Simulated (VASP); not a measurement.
# Quasiparticle energies of AlN in VASP

Aim: the quasiparticle gap of AlN, and what it costs to get it. The cell is of the wurtzite type, one of the forms listed for this formula. The start is a cell from a database of measured crystal structures.

Main program and level: VASP 6.6.1; LDA; plane waves and PAW (Al, N), in the first sound run; inputs show where later runs differ.

Report form: the programs' logs are mostly left out.

The database entry behind the starting cell differs from later determinations by our own check (inner coordinate u about 0.002 short), so it need not match the best structure at ambient conditions.

### Step 1. Set-up

The structure is hexagonal, space group P6_3mc (No. 186). Conventional cell: a = 3.113 Å, b = 3.113 Å, c = 4.981 Å, α = 90.00°, β = 90.00°, γ = 120.00°. Al has 4 N at 1.89 Å nearest. Nearest to N lie 4 Al at 1.89 Å. Farther neighbours and most contacts between anions are not listed.

Structure file:

```cif
data_structure
_symmetry_space_group_name_H-M 'P 1'
_symmetry_Int_Tables_number 1
_cell_length_a 3.1130
_cell_length_b 3.1130
_cell_length_c 4.9810
_cell_angle_alpha 90.000
_cell_angle_beta 90.000
_cell_angle_gamma 120.000
_cell_volume 41.80
loop_
_atom_site_label
_atom_site_type_symbol
_atom_site_fract_x
_atom_site_fract_y
_atom_site_fract_z
_atom_site_occupancy
Al1 Al 0.66667 0.33333 0.50000 1
Al2 Al 0.33333 0.66667 0.00000 1
N3 N 0.66667 0.33333 0.88000 1
N4 N 0.33333 0.66667 0.38000 1
```

### Step 2. Relaxation

The atoms are relaxed first inside the given cell, which is kept (ISIF = 2), since band edges depend on the positions.

File INCAR:

```
SYSTEM = AlN
PREC = Accurate
ENCUT = 520
EDIFF = 1E-06
NELM = 100
ISMEAR = 0
SIGMA = 0.05
LREAL = .FALSE.
ALGO = Normal
GGA = CA
NBANDS = 14
LWAVE = .FALSE.
LCHARG = .FALSE.
KPAR = 4
IBRION = 2
NSW = 60
ISIF = 2
EDIFFG = -0.01
```

File POSCAR:

```
AlN
1.0
    3.1130000000      0.0000000000      0.0000000000
   -1.5565000000      2.6959370820      0.0000000000
    0.0000000000      0.0000000000      4.9810000000
Al N
2 2
Direct
    0.6666666667      0.3333333333      0.5000000000
    0.3333333333      0.6666666667      0.0000000000
    0.6666666667      0.3333333333      0.8800000000
    0.3333333333      0.6666666667      0.3800000000
```

File KPOINTS:

```
Automatic mesh
0
Gamma
8 8 4
0 0 0
```

The projector-augmented-wave data sets are Al and N (PBE family, release 64).

Launch:

```sh
> mpirun -np 4 vasp_std
```

Elapsed: 6 s, on 4 MPI ranks of Intel Xeon Platinum 8488C (Sapphire Rapids), shared host; peak memory 0.53 GiB; 21 s of CPU time.

The PAW data sets were made with PBE, though LDA sets exist; this is a small mismatch. The run keeps the 12 symmetry operations of its start, so it cannot find a distortion of lower symmetry.

Step by step:

```tsv
step	energy less that of the first step (eV)	largest force (eV/Å)
1	0.0000	0.1217
2	-0.0011	0.0288
3	-0.0011	0.0006
```

This step gave:

| Item | Value |
| --- | --- |
| free energy (TOTEN) | -32.80 eV |
| Fermi energy | 6.157 eV |
| pressure | -3.554 GPa |

At LDA, with these data sets, the largest force is down to 5.8e-4 eV/Å.

### Step 3. Ground state

This step: LDA; plane waves and PAW (Al_GW, N_GW) (VASP 6.6.1).

The orbitals come from a self-consistent LDA run with a tight EDIFF and a narrow smearing. KPOINTS_OPT adds the bands along a path, which shows whether the mesh holds the band edges.

File INCAR:

```
SYSTEM = AlN
PREC = Accurate
ENCUT = 450
EDIFF = 1E-08
NELM = 100
ISMEAR = 0
SIGMA = 0.01
LREAL = .FALSE.
ALGO = Normal
GGA = CA
NBANDS = 14
LORBIT = 11
LWAVE = .TRUE.
LCHARG = .FALSE.
KPAR = 4
```

File POSCAR:

```
AlN
1.0
    3.1130000000      0.0000000000      0.0000000000
   -1.5565000000      2.6959370820      0.0000000000
    0.0000000000      0.0000000000      4.9810000000
Al N
2 2
Direct
    0.6666666667      0.3333333333      0.4990517037
    0.3333333333      0.6666666667      0.9990517037
    0.6666666667      0.3333333333      0.8809482963
    0.3333333333      0.6666666667      0.3809482963
```

File KPOINTS:

```
Automatic mesh
0
Gamma
6 6 4
0 0 0
```

File KPOINTS_OPT:

```
Line mode
12
Line-mode
Reciprocal
  0.00000000   0.00000000   0.00000000 GAMMA
  0.50000000   0.00000000   0.00000000 M

  0.50000000   0.00000000   0.00000000 M
  0.33333333   0.33333333   0.00000000 K

  0.33333333   0.33333333   0.00000000 K
  0.00000000   0.00000000   0.00000000 GAMMA

  0.00000000   0.00000000   0.00000000 GAMMA
  0.00000000   0.00000000   0.50000000 A

  0.00000000   0.00000000   0.50000000 A
  0.50000000   0.00000000   0.50000000 L

  0.50000000   0.00000000   0.50000000 L
  0.33333333   0.33333333   0.50000000 H

  0.33333333   0.33333333   0.50000000 H
  0.00000000   0.00000000   0.50000000 A

  0.50000000   0.00000000   0.50000000 L
  0.50000000   0.00000000   0.00000000 M

  0.33333333   0.33333333   0.00000000 K
  0.33333333   0.33333333   0.50000000 H
```

PAW data sets: Al_GW and N_GW (LDA family, release 64).

Launch:

```sh
> mpirun -np 4 vasp_std
```

It took 8.2 s on 4 MPI ranks; peak memory 0.54 GiB.

This step gave:

| Property | Result |
| --- | --- |
| free energy (TOTEN) | -32.87 eV |
| Fermi energy | 5.100 eV |
| pressure | -6.377 GPa |
| least gap on mesh and path | 4.209 eV |
| least direct gap on mesh and path | 4.209 eV |

The highest empty bands on the path are converged less tightly, to about 0.1 eV. Electronic bands along the path, in eV, zero at the valence-band top; v1 is the highest filled band, c1 the lowest empty one:

```tsv
point	v4	v3	v2	v1	c1	c2	c3	c4
Γ	-0.88	-0.22	-0.22	0.00	4.21	6.52	10.46	10.92
0.55 of the way	-2.73	-1.68	-0.55	-0.47	6.18	7.23	7.82	10.00
M	-3.39	-2.12	-1.81	-0.71	5.64	5.68	8.06	10.12
0.55 of the way	-3.18	-3.08	-1.93	-1.67	5.31	7.17	8.83	9.87
K	-3.83	-2.49	-2.42	-2.42	4.90	8.21	9.52	9.52
0.55 of the way	-3.09	-1.54	-0.78	-0.49	6.51	7.69	8.49	8.74
Γ	-0.88	-0.22	-0.22	0.00	4.21	6.52	10.46	10.92
0.55 of the way	-0.77	-0.77	-0.34	-0.34	5.28	6.66	10.08	10.90
A	-0.56	-0.56	-0.56	-0.56	6.40	6.40	10.13	10.13
0.55 of the way	-1.64	-1.64	-1.13	-1.13	6.24	6.24	9.38	9.38
L	-1.49	-1.49	-1.38	-1.38	5.18	5.18	9.06	9.06
0.55 of the way	-2.94	-2.94	-0.92	-0.92	6.16	6.16	8.93	8.93
H	-3.92	-3.92	-0.81	-0.81	7.28	7.28	7.68	7.68
0.55 of the way	-1.73	-1.73	-1.21	-1.21	6.69	6.69	9.24	9.24
A	-0.56	-0.56	-0.56	-0.56	6.40	6.40	10.13	10.13
jump to L	-1.49	-1.49	-1.38	-1.38	5.18	5.18	9.06	9.06
0.55 of the way	-2.71	-1.98	-1.28	-0.92	5.00	5.74	9.16	9.27
M	-3.39	-2.12	-1.81	-0.71	5.64	5.68	8.06	10.12
jump to K	-3.83	-2.49	-2.42	-2.42	4.90	8.21	9.52	9.52
0.45 of the way	-4.42	-2.91	-1.61	-1.61	5.61	8.10	8.64	8.64
H	-3.92	-3.92	-0.81	-0.81	7.28	7.28	7.68	7.68
```

Of the projections kept (Al, N), the largest for each band there; the rest of the weight can lie on other orbitals:

```tsv
point	v4	v3	v2	v1	c1	c2	c3	c4
Γ	N 0.80	N 0.85	N 0.85	N 0.86	N 0.73	Al 0.69	N 0.85	Al 0.99
M	N 0.67	N 0.75	N 0.74	N 0.82	Al 0.85	Al 0.55	Al 0.52	N 0.73
K	N 0.60	N 0.75	N 0.71	N 0.71	Al 0.96	N 0.73	N 0.63	N 0.63
Γ	N 0.80	N 0.85	N 0.85	N 0.86	N 0.73	Al 0.69	N 0.85	Al 0.99
A	N 0.83	N 0.83	N 0.83	N 0.83	N 0.67	N 0.67	Al 0.64	Al 0.64
L	N 0.77	N 0.77	N 0.79	N 0.79	Al 0.66	Al 0.66	Al 0.91	Al 0.91
```

The cell has a gap of 4.21 eV on mesh and path and a pressure of -6.4 GPa, which holds the misfit of the given cell and coordinates with this functional, and any error of cutoff, mesh and data sets.

### Step 4. Empty bands, functional LDA

ALGO = Exact makes the empty bands from the converged ground state in one step. LOPTICS writes the k-derivatives of the orbitals (WAVEDER), which give the long-wavelength limit of the screening.

File INCAR:

```
SYSTEM = AlN
PREC = Accurate
ENCUT = 450
ISMEAR = 0
SIGMA = 0.01
LREAL = .FALSE.
GGA = CA
NBANDS = 232
ALGO = Exact
NELM = 1
LWAVE = .TRUE.
LCHARG = .FALSE.
LOPTICS = .TRUE.
NEDOS = 1000
CSHIFT = 0.1
```

POSCAR is that of step 3.

KPOINTS is that of step 3.

Launch:

```sh
> mpirun -np 4 vasp_std
```

It took 11 s on 4 MPI ranks; peak memory 0.93 GiB; 42 s of CPU time.

The gap is read at the computed k points alone, so it is an upper bound if they miss the band edges.

A gap read on the k-mesh alone can miss the band edges.

This step gave:

| Property | Result |
| --- | --- |
| gap on the k-mesh | 4.209 eV |
| least direct gap on the k-mesh | 4.209 eV |

WAVECAR now holds 232 bands for 16 electrons. Its independent-particle dielectric tensor has xx, yy, zz = 4.7, 4.7, 4.9 on this mesh, which isn't tested for convergence in mesh or bands and lacks local fields.

### Step 5. evGW0

This step: evGW0 on LDA; plane waves and PAW (Al_GW, N_GW) (VASP 6.6.1).

The lowest NBANDSGW levels in G are updated for four passes while W stays fixed, so the result depends less on the starting levels.

File INCAR:

```
SYSTEM = AlN
PREC = Accurate
ENCUT = 450
ISMEAR = 0
SIGMA = 0.01
LREAL = .FALSE.
GGA = CA
NBANDS = 232
ALGO = EVGW0
NELMGW = 4
ENCUTGW = 180
NOMEGA = 48
PRECFOCK = Fast
NBANDSGW = 16
LWAVE = .FALSE.
LCHARG = .FALSE.
```

POSCAR is that of step 4.

KPOINTS is that of step 4.

Launch:

```sh
> mpirun -np 4 vasp_std
```

Elapsed: 19 min, on 4 MPI ranks; peak memory 1.6 GiB.

This step gave:

```
quasiparticle gap on the mesh                 : 6.136 eV
smallest direct quasiparticle gap on the mesh : 6.136 eV
gap of the starting orbitals on the mesh      : 4.209 eV
```

QP gap by iteration, by row:

```tsv
iteration	gap (eV)	direct gap (eV)
1	5.836	5.836
2	6.089	6.089
3	6.129	6.129
4	6.136	6.136
```

GW takes the gap from 4.209 to 6.136 eV. The last pass still moved it by +7 meV. The value holds for 232 bands, ENCUTGW = 180 eV and this mesh, and isn't shown to be converged in them.

### Step 6. evGW

This step: evGW on LDA; plane waves and PAW (Al_GW, N_GW) (VASP 6.6.1).

The levels are updated in both G and W; wider gaps weaken the screening and open the gap further.

Changes to INCAR since step 5:

```diff
@@ -8,3 +8,3 @@
 NBANDS = 232
-ALGO = EVGW0
+ALGO = EVGW
 NELMGW = 4
```

POSCAR is that of step 5.

KPOINTS is that of step 5.

Launch:

```sh
> mpirun -np 4 vasp_std
```

The job ended after 19 min (4 MPI ranks; peak memory 1.6 GiB).

This step gave:

```yaml
quasiparticle_gap_on_the_mesh: 6.565 eV
smallest_direct_quasiparticle_gap_on_the_mesh: 6.565 eV
```

QP gap by iteration, by row:

```tsv
iteration	gap (eV)	direct gap (eV)
1	5.836	5.836
2	6.363	6.363
3	6.52	6.52
4	6.565	6.565
```

GW takes the gap from 4.209 to 6.565 eV. That is +429 meV against evGW0 on LDA. The last pass still moved it by +45 meV. The value holds for 232 bands, ENCUTGW = 180 eV and this mesh, and isn't shown to be converged in them.

### Step 7. QPGW0

This step: QPGW0 on LDA; plane waves and PAW (Al_GW, N_GW) (VASP 6.6.1).

Here the orbitals are updated too, by diagonalising a Hermitian self-energy in the bands up to NBANDSGW.

Changes to INCAR since step 6:

```diff
@@ -8,3 +8,3 @@
 NBANDS = 232
-ALGO = EVGW
+ALGO = QPGW0
 NELMGW = 4
@@ -13,3 +13,3 @@
 PRECFOCK = Fast
-NBANDSGW = 16
+NBANDSGW = 24
 LWAVE = .FALSE.
```

POSCAR is that of step 6.

KPOINTS is that of step 6.

Launch:

```sh
> mpirun -np 4 vasp_std
```

Run time: 82 min. Hardware: 4 MPI ranks; peak memory 3.2 GiB; 5 h of CPU time.

Numbers from this step:

| Item | Value |
| --- | --- |
| quasiparticle gap on the mesh | 6.186 eV |
| smallest direct quasiparticle gap on the mesh | 6.186 eV |

QP gap by iteration, by row:

```tsv
iteration	gap (eV)	direct gap (eV)
1	5.836	5.836
2	6.107	6.107
3	6.17	6.17
4	6.186	6.186
```

GW takes the gap from 4.209 to 6.186 eV. That is +50 meV against evGW0 on LDA. The last pass still moved it by +16 meV. The value holds for 232 bands, ENCUTGW = 180 eV and this mesh, and isn't shown to be converged in them.

### Step 8. Orbitals for another starting point

This step: LDA; plane waves and PAW (Al_GW, N_GW) (VASP 6.6.1).

A hybrid converges faster from good orbitals, so a cheap LDA run writes WAVECAR first.

File INCAR:

```
SYSTEM = AlN
PREC = Accurate
ENCUT = 450
EDIFF = 1E-05
NELM = 100
ISMEAR = 0
SIGMA = 0.01
LREAL = .FALSE.
ALGO = Normal
GGA = CA
NBANDS = 14
LORBIT = 11
LWAVE = .TRUE.
LCHARG = .FALSE.
KPAR = 4
```

POSCAR is that of step 7.

KPOINTS is that of step 7.

Launch:

```sh
> mpirun -np 4 vasp_std
```

The job ended after 3.6 s (4 MPI ranks; peak memory 0.51 GiB; 11 s of CPU time).

Numbers from this step:

- Fermi energy: 5.1 eV
- pressure: -6.422 GPa

The run ends at a pressure of -6.42 GPa, with forces up to 9.7e-4 eV/Å.

### Step 9. Another starting point

This step: HSE06; plane waves and PAW (Al_GW, N_GW) (VASP 6.6.1).

To see how much the result owes to its start, the ground state is made again with HSE06. EDIFF is tight for accurate orbitals, and a narrow smearing avoids fractional occupations.

File INCAR:

```
SYSTEM = AlN
PREC = Accurate
ENCUT = 450
EDIFF = 1E-08
NELM = 100
ISMEAR = 0
SIGMA = 0.01
LREAL = .FALSE.
ALGO = Normal
LHFCALC = .TRUE.
AEXX = 0.25
GGA = PE
HFSCREEN = 0.2
LASPH = .TRUE.
NBANDS = 14
PRECFOCK = Fast
LORBIT = 11
LWAVE = .TRUE.
LCHARG = .FALSE.
KPAR = 4
```

POSCAR is that of step 8.

KPOINTS is that of step 8.

The run starts from files that an earlier step left in the folder.

Launch:

```sh
> mpirun -np 4 vasp_std
```

Elapsed: 4.7 min, on 4 MPI ranks; peak memory 0.98 GiB.

The PAW data sets were made with LDA, a small mismatch for this functional.

This step gave:

```
free energy (TOTEN)            : -34.99 eV
Fermi energy                   : 4.424 eV
gap on the k-mesh              : 5.552 eV
least direct gap on the k-mesh : 5.552 eV
```

### Step 10. Empty bands, functional HSE06

File INCAR:

```
SYSTEM = AlN
PREC = Accurate
ENCUT = 450
ISMEAR = 0
SIGMA = 0.01
LREAL = .FALSE.
LHFCALC = .TRUE.
AEXX = 0.25
GGA = PE
HFSCREEN = 0.2
LASPH = .TRUE.
NBANDS = 232
PRECFOCK = Fast
ALGO = Exact
NELM = 1
LWAVE = .TRUE.
LCHARG = .FALSE.
LOPTICS = .TRUE.
NEDOS = 1000
CSHIFT = 0.1
```

POSCAR is that of step 9.

KPOINTS is that of step 9.

The WAVECAR or CHGCAR of an earlier step is read.

Launch:

```sh
> mpirun -np 4 vasp_std
```

The job ended after 31 min (4 MPI ranks; peak memory 1.7 GiB).

### Step 11. G0W0

This step: G0W0 on HSE06; plane waves and PAW (Al_GW, N_GW) (VASP 6.6.1).

G0W0 keeps orbitals and screening fixed and shifts each of the lowest NBANDSGW levels once.

File INCAR:

```
SYSTEM = AlN
PREC = Accurate
ENCUT = 450
ISMEAR = 0
SIGMA = 0.01
LREAL = .FALSE.
LHFCALC = .TRUE.
AEXX = 0.25
GGA = PE
HFSCREEN = 0.2
LASPH = .TRUE.
NBANDS = 232
PRECFOCK = Fast
ALGO = EVGW0
NELMGW = 1
ENCUTGW = 180
NOMEGA = 48
NBANDSGW = 16
LWAVE = .FALSE.
LCHARG = .FALSE.
```

POSCAR is that of step 10.

KPOINTS is that of step 10.

The WAVECAR or CHGCAR of an earlier step is read.

Launch:

```sh
> mpirun -np 4 vasp_std
```

Run time: 9.8 min. Hardware: 4 MPI ranks; peak memory 1.9 GiB; 33 min of CPU time.

Numbers from this step:

- quasiparticle gap on the mesh: 6.463 eV
- smallest direct quasiparticle gap on the mesh: 6.463 eV
- gap of the starting orbitals on the mesh: 5.552 eV

GW takes the gap from 5.552 to 6.463 eV. That is +626 meV against the one-shot pass on LDA. The value holds for 232 bands, ENCUTGW = 180 eV and this mesh, and isn't shown to be converged in them.

### Step 12. Summary

This step: GW series: evGW0 on LDA, evGW on LDA, QPGW0 on LDA, G0W0 on HSE06; plane waves and PAW (VASP 6.6.1).

No new run; the numbers come from the runs before.

Cost is wall time times ranks on a shared host, with the step that makes the empty bands. GW runs:

```tsv
level	bands	ENCUTGW (eV)	NOMEGA	k mesh	starting gap (eV)	quasiparticle gap (eV)	direct gap (eV)	cost (core minutes)
evGW0 on LDA	232	180	48	6x6x4	4.209	6.136	6.136	75.16
evGW on LDA	232	180	48	6x6x4	4.209	6.565	6.565	76.49
QPGW0 on LDA	232	180	48	6x6x4	4.209	6.186	6.186	330.5
G0W0 on HSE06	232	180	48	6x6x4	5.552	6.463	6.463	165
```

### Step 13. Results

```
evGW0 on LDA, 232 bands, ENCUTGW 180 eV, NOMEGA 48, mesh 6×6×4  : 4.209 → 6.136 eV
evGW on LDA, 232 bands, ENCUTGW 180 eV, NOMEGA 48, mesh 6×6×4   : 4.209 → 6.565 eV
QPGW0 on LDA, 232 bands, ENCUTGW 180 eV, NOMEGA 48, mesh 6×6×4  : 4.209 → 6.186 eV
G0W0 on HSE06, 232 bands, ENCUTGW 180 eV, NOMEGA 48, mesh 6×6×4 : 5.552 → 6.463 eV
```

**Reading.** evGW0 gives a quasiparticle gap of 6.136 eV on the mesh, 1.93 eV over the LDA gap on the same mesh. On mesh and path the starting valence top lies at Γ and the conduction bottom at Γ, so the starting gap is direct. Both points lie on the GW mesh. Over the final values of the levels run here the gap spans 6.14 to 6.57 eV. In evGW0 the first pass, which is the one-shot result, gives 5.836 eV and pass 4 gives 6.136 eV; the last pass changed the gap by +7 meV, so the loop is converged. In evGW the first pass, which is the one-shot result, gives 5.836 eV and pass 4 gives 6.565 eV; the last pass changed the gap by +45 meV, so more passes would move it further. In QPGW0 the first pass gives 5.836 eV and pass 4 gives 6.186 eV; the last pass changed the gap by +16 meV, so more passes would move it further. One-shot gaps: 5.836 eV from LDA and 6.463 eV from HSE06. The starting gaps span 1.34 eV and the one-shot gaps 0.63 eV. Bands, response cutoff and mesh weren't tested for convergence. The given cell is kept, although it stands at -6.4 GPa at LDA and ENCUT = 450 eV, which holds the mismatch of the given cell with this functional and any basis-set error; the relaxation of the atoms, at LDA and ENCUT = 520 eV, gave -3.6 GPa. Not tabulated here, as repeats of values shown or as unfit to read for their mesh, reference level or band range: gaps (empty bands, relaxation); eps2 curves (empty bands); eps1 curves and static values (empty bands).

### A fault in the set-up: too few frequencies

One setting of the run of step 5 needs a second look, although the log doesn't warn of it: the frequency grid. With NOMEGA = 48 and the range left to VASP, the grid reaches 227 eV, and near 10 eV its points lie 0.66 eV apart. Unless CSHIFT is set, fewer frequencies also mean a wider broadening of the response, and a wide broadening shifts the quasiparticle levels.

The cure is more frequencies, with the end of the grid's dense part (OMEGAMAX) set by hand. CSHIFT is fixed as well, or the broadening would change with every grid. After a fresh ground state and empty bands, the GW step runs with these changes:

```diff
-NOMEGA = 48
+NOMEGA = 384
+KPAR = 2
+MAXMEM = 1400
+OMEGAMAX = 30
+CSHIFT = 0.2
```

MAXMEM only caps each rank's memory and KPAR shares the k points among the ranks. Started by `mpirun -np 16 vasp_std`, it gives these band edges in OUTCAR:

```text
 k-point   1 :       0.0000    0.0000    0.0000
  band No. old QP-enery  QP-energies   sigma(KS)   T+V_ion+V_H  V^pw_x(r,r')   Z            occupation Imag(sigma)
    ...
      8       4.0622       4.0564     -17.9756      22.0303     -20.7284       0.7811       2.0000       0.0143
      9      10.1658      10.1663     -11.8534      22.0198      -7.9437       0.8163       0.0000      -0.0418
```

The series that tests it:

| run | NOMEGA | OMEGAMAX (eV) | CSHIFT (eV) | spacing near 10 eV (eV) | gap (eV) | wall time |
| --- | --- | --- | --- | --- | --- | --- |
| first run | 48 | default | default | 0.66 | 6.136 | 19 min |
| the same again | 48 | default | default | 0.66 | 6.136 | 8.9 min |
| test | 192 | 30 | 0.4 | 0.30 | 6.123 | 11 min |
| test | 192 | 30 | 0.2 | 0.30 | 6.110 | 9.3 min |
| rerun | 384 | 30 | 0.2 | 0.15 | 6.110 | 13 min |

Doubling the grid from 192 to 384 points moves the gap by under 1 meV. Halving the broadening from 0.4 to 0.2 eV moves it by 13 meV. The rerun is thus converged in the frequency integration to about 0.02 eV. The first run was on 4 MPI ranks of Intel Xeon Platinum 8488C (Sapphire Rapids), shared host. The new runs used another build of VASP 6.6.1, on 16 MPI ranks of AMD EPYC (Zen 3) in a virtual machine, shared host.

Each of these GW runs was repeated in this way:

| run | first gap (eV) | rerun (eV) | change (eV) | NOMEGA | last doubling (eV) | wall time, on various hosts |
| --- | --- | --- | --- | --- | --- | --- |
| evGW0 on LDA (step 5) | 6.136 | 6.110 | -0.026 | 48 → 384 | 0.000 | 19 min (4 ranks) → 13 min (16 ranks) |
| evGW on LDA (step 6) | 6.565 | 6.540 | -0.025 | 48 → 384 | -0.001 | 19 min (4 ranks) → 17 min (16 ranks) |
| QPGW0 on LDA (step 7) | 6.186 | 6.156 | -0.031 | 48 → 384 | 0.000 | 82 min (4 ranks) → 43 min (4 ranks) |
| G0W0 on HSE06 (step 11) | 6.463 | 6.443 | -0.020 | 48 → 384 | 0.000 | 9.8 min (4 ranks) → 4 min (16 ranks) |

The gaps move by -0.031 to -0.020 eV. The reruns' values replace the first ones, but for the doubts below. Any other number above that rests on the quasiparticle levels is still that of the coarse grid. Convergence in the bands, the response cutoff and the k mesh is a separate matter, which this test doesn't settle.

- EvGW on LDA (step 6). The last of its 4 passes still moves the gap by 0.04 eV, so it hasn't reached self-consistency.
- QPGW0 on LDA (step 7). Iterated levels are sensitive to grid and broadening: over the finer runs of its series the gap ranges from 6.16 to 6.17 eV, so the rerun's is at least that uncertain.

[Lines on the potential files, build, host, timing and source positions are cut from VASP's logs without a mark.]

[Logs are printed without paths, hosts, clocks, repeated set-up lines and the standing remarks that a program may print on its own settings, such as how far it seeks lower states.]

[Hosts, paths, dates, database ids (printed as entryN), source tags and the programs' standing remarks are cut or masked in the printed files.]

[Pressures printed for these runs are not shown converged in the cutoff: they can be off by several GPa and have the wrong sign.]
